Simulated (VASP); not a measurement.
# MgO (Periclase) (Fm-3m) in VASP: further runs

MgO (Periclase) is run at these levels: LDA; tasks: single point, relaxation of cell and atoms.

All numbers are computed with VASP 6.6.1; they aren't measurements. Logs are shortened: lines on timing, memory, paths and dates and some standing lists are left out, and cuts for length are marked.

**Measured values to compare with.**

From “Electronic structure of alkaline earth and post-transition metal oxides”, 2009, arxiv:0908.1581, for a bulk crystal of MgO: band gap 7.83 eV.

The results are compared with them further down.

## 1. The cell of the first run

Symmetry: Fm-3m, No. 225, cubic system. Conventional cell: a = 4.159 Å, b = 4.159 Å, c = 4.159 Å, α = 90.00°, β = 90.00°, γ = 90.00°. Within 2.8 Å of Mg (site symmetry m-3m) lie 6 O at 2.08 Å. Within 2.8 Å of O (site symmetry m-3m) lie 6 Mg at 2.08 Å.

## 2. Single point, LDA

Contents of INCAR:

```
PREC     = Accurate       # precision mode
ENCUT    = 600            # plane-wave cutoff, eV
EDIFF    = 1E-6           # SCF threshold, eV
ISMEAR   = 0              # smearing method
SIGMA    = 0.02           # smearing width, eV
LREAL    = False          # projectors in reciprocal space
LASPH    = True           # aspherical terms in the spheres
NELM     = 120            # most SCF steps
ALGO     = Normal         # electronic algorithm
ISIF     = 2              # what is computed and relaxed
LWAVE    = False          # write WAVECAR
LCHARG   = False          # write CHGCAR
GGA      = CA             # functional
NBANDS   = 15             # bands
GGA_COMPAT= False
```

Contents of KPOINTS:

```
Automatic mesh
0
Gamma
  10 10 10
```

Contents of POSCAR:

```
MgO
1.0
    0.0000000000      2.0796058480      2.0796058480
    2.0796058480      0.0000000000      2.0796058480
    2.0796058480      2.0796058480      0.0000000000
Mg O
1 1
Direct
    0.0000000000      0.0000000000      0.0000000000
    0.5000000000      0.5000000000      0.5000000000
```

Potentials or basis: VASP PAW LDA potentials, release 64 (Mg_sv, O).

Launch:

```bash
cat potpaw_LDA.64/Mg_sv/POTCAR potpaw_LDA.64/O/POTCAR > POTCAR
mpirun -np 1 vasp_std > vasp.out
```

OUTCAR:

```text
PREC = Accurate
   ENCUT = 600
   EDIFF = 1E-6
   ISMEAR = 0
   LREAL = False
   LASPH = True
   NELM = 120
   ISIF = 2
   GGA = CA

 ion  position               nearest neighbor table
   1  0.000  0.000  0.000-   2 2.08   2 2.08   2 2.08   2 2.08   2 2.08   2 2.08
   2  0.500  0.500  0.500-   1 2.08   1 2.08   1 2.08   1 2.08   1 2.08   1 2.08

  LATTYP: Found a face centered cubic cell.
 ALAT       =     4.1592116960

  Lattice vectors:

 A1 = (   0.0000000000,   2.0796058480,   2.0796058480)
 A2 = (   2.0796058480,   0.0000000000,   2.0796058480)
 A3 = (   2.0796058480,   2.0796058480,   0.0000000000)

Analysis of symmetry for initial positions (statically):
=====================================================================
 Subroutine PRICEL returns:
 Original cell was already a primitive cell.

 Routine SETGRP: Setting up the symmetry group for a
 face centered cubic supercell.

 Subroutine GETGRP returns: Found 48 space group operations
 (whereof 48 operations were pure point group operations)
 out of a pool of 48 trial point group operations.

The static configuration has the point symmetry O_h .

Analysis of symmetry for dynamics (positions and initial velocities):
=====================================================================
 Subroutine PRICEL returns:
 Original cell was already a primitive cell.

 Routine SETGRP: Setting up the symmetry group for a
 face centered cubic supercell.

 Subroutine GETGRP returns: Found 48 space group operations
 (whereof 48 operations were pure point group operations)
 out of a pool of 48 trial point group operations.

The dynamic configuration has the point symmetry O_h .

 Subroutine INISYM returns: Found 48 space group operations
 (whereof 48 operations are pure point group operations),
 and found     1 'primitive' translations

----------------------------------------------------------------------------------------

                                     Primitive cell

  volume of cell :      17.9876

  direct lattice vectors                    reciprocal lattice vectors
     0.000000000  2.079605848  2.079605848    -0.240430176  0.240430176  0.240430176
     2.079605848  0.000000000  2.079605848     0.240430176 -0.240430176  0.240430176
     2.079605848  2.079605848  0.000000000     0.240430176  0.240430176 -0.240430176

  length of vectors
     2.941006795  2.941006795  2.941006795     0.416437280  0.416437280  0.416437280

  position of ions in fractional coordinates (direct lattice)
     0.000000000  0.000000000  0.000000000
     0.500000000  0.500000000  0.500000000

  ion indices of the primitive-cell ions
   primitive index   ion index
                 1           1
                 2           2

----------------------------------------------------------------------------------------

 KPOINTS: Automatic mesh

Automatic generation of k-mesh.
 Grid dimensions read from file:
 generate k-points for:   10   10   10

 Generating k-lattice:

  Cartesian coordinates                     Fractional coordinates (reciprocal lattice)
    -0.024043018  0.024043018  0.024043018     0.100000000  0.000000000  0.000000000
     0.024043018 -0.024043018  0.024043018     0.000000000  0.100000000  0.000000000
     0.024043018  0.024043018 -0.024043018     0.000000000  0.000000000  0.100000000

  Length of vectors
     0.041643728  0.041643728  0.041643728

  Shift w.r.t. Gamma in fractional coordinates (k-lattice)
     0.000000000  0.000000000  0.000000000

 Subroutine IBZKPT returns following result:
 ===========================================

 Found     47 irreducible k-points:

 Following reciprocal coordinates:
            Coordinates               Weight
  0.000000  0.000000  0.000000      1.000000
  0.100000  0.000000  0.000000      8.000000
  0.200000  0.000000  0.000000      8.000000
  0.300000  0.000000  0.000000      8.000000
  0.400000  0.000000  0.000000      8.000000
  0.500000  0.000000  0.000000      4.000000
[... 16 lines left out ...]
  0.300000  0.300000  0.000000      6.000000
  0.400000  0.300000  0.000000     24.000000
 [... further k-points ...]
   k-points           NKPTS =     47   k-points in BZ     NKDIM =     47   number of bands    NBANDS=     15
   number of dos      NEDOS =    301   number of ions     NIONS =      2
   total plane-waves  NPLWV =  13824
   dimension x,y,z NGX =    24 NGY =   24 NGZ =   24
   dimension x,y,z NGXF=    48 NGYF=   48 NGZF=   48
   ions per type =               1   1
   NGX,Y,Z   is equivalent  to a cutoff of  13.57, 13.57, 13.57 a.u.
   NGXF,Y,Z  is equivalent  to a cutoff of  27.13, 27.13, 27.13 a.u.
 SYSTEM =  unknown system
   PREC   = accura    normal or accurate (medium, high low for compatibility)
   ISTART =      0    job   : 0-new  1-cont  2-samecut
   ICHARG =      2    charge: 1-file 2-atom 10-const
   ISPIN  =      1    spin polarized calculation?
   LNONCOLLINEAR =      F non collinear calculations
   LSORBIT =      F    spin-orbit coupling
   LASPH  =      T    aspherical Exc in radial PAW
   ENCUT  =  600.0 eV  44.10 Ry    6.64 a.u.   5.87  5.87  5.87*2*pi/ulx,y,z
   NELM   =    120;   NELMIN=  2; NELMDL= -5     # of ELM steps
   EDIFF  = 0.1E-05   stopping-criterion for ELM
   LREAL  =      F    real-space projection
   EDIFFG = 0.1E-04   stopping-criterion for IOM
   NSW    =      0    number of steps for IOM
   IBRION =     -1    ionic relax: 0-MD 1-quasi-New 2-CG
   NFREE  =      0    steps in history (QN), initial steepest desc. (CG)
   ISIF   =      2    stress and relaxation
   ISYM   =      2    0-nonsym 1-usesym 2-fastsym
   POTIM  = 0.5000    time-step for ionic-motion
   TEBEG  =    0.0;   TEEND  =   0.0 temperature during run
   PSTRESS=    0.0 pullay stress
   NELECT =      16.0000    total number of electrons
   NUPDOWN=      -1.0000    fix difference up-down
   EMIN   =  10.00;   EMAX   =-10.00  energy-range for DOS
   EFERMI =   0.00;   METHOD = LEGACY
   ISMEAR =     0;   SIGMA  =   0.02  broadening in eV -4-tet -1-fermi 0-gaus
   EFERMI_NEDOS =   21; number of points for ismear=-14 and -15
   IALGO  =     38    algorithm
   IMIX   =      4    mixing-type and parameters
     AMIX     =   0.40;   BMIX     =  1.00
     AMIX_MAG =   1.60;   BMIX_MAG =  1.00
  volume/ion in A,a.u.               =       8.99        60.69
  Fermi-wavevector in a.u.,A,eV,Ry     =   1.574432  2.975244 33.726596  2.478835
  Thomas-Fermi vector in A             =   2.675567
   LORBIT       =      0    0 simple, 1 ext, 2 COOP (PROOUT), +10 PAW based schemes
   GGA     = CA    functional components
   LHFCALC =     F    Hartree Fock is set to
   AEXX    =    0.0000 exact exchange contribution
   IVDW    =     0    specifies the selected vdW correction
   LEPSILON=     F    determine dielectric tensor
   LRPA    =     F    only Hartree local field effects (RPA)
 non-spin polarized calculation
 Gauss-broadening in eV      SIGMA  =   0.02
  energy-cutoff  :      600.00
  volume of cell :       17.99
 maximum number of plane-waves:       620
   NGX = 11   NGY = 11   NGZ = 11

 number of electron      15.9999982 magnetization

 Free energy of the ion-electron system (eV)
  ---------------------------------------------------
  ext. energy  EPLUGINS =         0.00000000
  ---------------------------------------------------
  free energy    TOTEN  =       -13.24588425 eV

  energy without entropy =      -13.24588425  energy(sigma->0) =      -13.24588425

 E-fermi :   3.0795     XC(G=0): -12.1311

 val. band max:        2.8673673204   @ k =   0.0000   0.0000   0.0000
 cond. band min:       7.9246292644   @ k =   0.0000   0.0000   0.0000
 fundamental gap:      5.0572619440
 Fermi energy:         3.0794611465

 k-point     1 :       0.0000    0.0000    0.0000
  band No.  band energies     occupation
      1     -68.3475      2.00000
      2     -35.8095      2.00000
      3     -35.8095      2.00000
      4     -35.8095      2.00000
      5     -14.3202      2.00000
      6       2.8674      2.00000
      7       2.8674      2.00000
      8       2.8674      2.00000
      9       7.9246      0.00000
     10      18.5961      0.00000
     11      18.5961      0.00000
     12      18.5961      0.00000
     13      22.7251      0.00000
     14      24.4042      0.00000
     15      24.4042      0.00000

 k-point     2 :       0.1000    0.0000    0.0000
  band No.  band energies     occupation
      1     -68.3461      2.00000
      2     -35.8195      2.00000
      3     -35.8103      2.00000
      4     -35.8103      2.00000
      5     -14.1993      2.00000
      6       2.2033      2.00000
      7       2.7936      2.00000
      8       2.7936      2.00000
      9       8.5419      0.00000
     10      17.3616      0.00000
     11      18.8502      0.00000
     12      18.8502      0.00000
     13      23.7140      0.00000
     14      23.7140      0.00000
     15      24.4195      0.00000

 k-point     3 :       0.2000    0.0000    0.0000
  band No.  band energies     occupation
      1     -68.3432      2.00000
      2     -35.8465      2.00000
      3     -35.8130      2.00000
      4     -35.8130      2.00000
      5     -13.8668      2.00000
      6       0.8301      2.00000
      7       2.6062      2.00000
      8       2.6062      2.00000
      9       9.7072      0.00000
     10      15.8834      0.00000
     11      19.3782      0.00000
     12      19.3782      0.00000
     13      23.0304      0.00000
     14      23.0304      0.00000
     15      25.4511      0.00000
[... 343 lines left out ...]
 k-point    23 :       0.3000    0.3000    0.0000
  band No.  band energies     occupation
      1     -68.3370      2.00000
      2     -35.8711      2.00000
      3     -35.8323      2.00000
      4     -35.8323      2.00000
      5     -13.2053      2.00000
      6      -0.4167      2.00000
      7       1.8773      2.00000
      8       1.8773      2.00000
      9      12.0049      0.00000
     10      13.1363      0.00000
     11      17.4375      0.00000
     12      20.9581      0.00000
     13      20.9581      0.00000
     14      27.1179      0.00000
     15      30.7237      0.00000

 k-point    24 :       0.4000    0.3000    0.0000
  band No.  band energies     occupation
      1     -68.3348      2.00000
      2     -35.8842      2.00000
      3     -35.8392      2.00000
      4     -35.8362      2.00000
      5     -12.9286      2.00000
      6      -0.8704      2.00000
      7       1.4883      2.00000
      8       1.7217      2.00000
      9      12.5884      0.00000
     10      13.0160      0.00000
     11      16.6155      0.00000
     12      21.2283      0.00000
     13      21.4460      0.00000
     14      27.8872      0.00000
     15      30.3313      0.00000

 [... further k-points ...]
[... 5 lines left out ...]
  --------------------------------------------------------------------------------------
  -------------------------------------------------------------------------------------
  Total        0.0426010      0.0426010      0.0426010     -0.0000000     -0.0000000      0.0000000
  in kB        3.7945215      3.7945215      3.7945215     -0.0000000     -0.0000000      0.0000000
  external PRESSURE =       3.7945215 kB  Pullay stress =       0.0000000 kB

 VOLUME and BASIS-vectors are now :
 -----------------------------------------------------------------------------
  energy-cutoff  :      600.00
  volume of cell :       17.99
      direct lattice vectors                 reciprocal lattice vectors
     0.000000000  2.079605848  2.079605848    -0.240430176  0.240430176  0.240430176
     2.079605848  0.000000000  2.079605848     0.240430176 -0.240430176  0.240430176
     2.079605848  2.079605848  0.000000000     0.240430176  0.240430176 -0.240430176

 POSITION                                       TOTAL-FORCE (eV/Angst)
 -----------------------------------------------------------------------------------
      0.00000      0.00000      0.00000        -0.000000     -0.000000     -0.000000
      2.07961      2.07961      2.07961         0.000000      0.000000      0.000000
 -----------------------------------------------------------------------------------
    total drift:                                0.000000     -0.000000     -0.000000

  FREE ENERGIE OF THE ION-ELECTRON SYSTEM (eV)
  ---------------------------------------------------
  free  energy   TOTEN  =       -13.2458842477 eV

  energy  without entropy=      -13.2458842477  energy(sigma->0) =      -13.24588425
```

Wall time 4.4 s (1 thread of Intel Xeon 6975P-C (Granite Rapids), shared host); peak memory 0.12 GiB.

What came out:

```yaml
Free_energy: -13.2459 eV
Pressure: 0.4 GPa
Band_gap_on_the_k_mesh: 5.06 eV, direct
```

Caveat: the cutoff is under 1.25 times the usual one of these potentials, so pressure, stress and relaxed cells hold a basis-set (Pulay) error.

[end of part 1 of 2]

Checking the settings:

A setting needs another look in one of the VASP runs behind these results (MgO, LDA, 10×10×10 mesh, Mg_sv). ENCUT = 600 eV leaves little margin over the default cutoff (ENMAX) of the Mg_sv potential. An incomplete basis shows most in the stress, where it acts as a false pressure (Pulay stress), and so also in a relaxed cell. The usual choice for stresses is about 1.3 times the largest ENMAX.

So the calculation was run again with this line in the INCAR, all else as before:

```
ENCUT = 650
```

|  | first run | second run |
| --- | --- | --- |
| pressure (GPa) | 0.38 | 0.00 |
| gap on the k mesh (eV) | 5.06 | 5.06 |

With the change the pressure falls by 0.38 GPa. As far as this setting goes, the second run's values are the better ones. The other settings and the input cell are as before, and weren't tested.

Both runs used VASP 6.6.1, the later one in a build with local bug fixes that don't change this comparison. The second took 8.2 s on one core of an Intel Xeon 6975P-C, on a shared host.
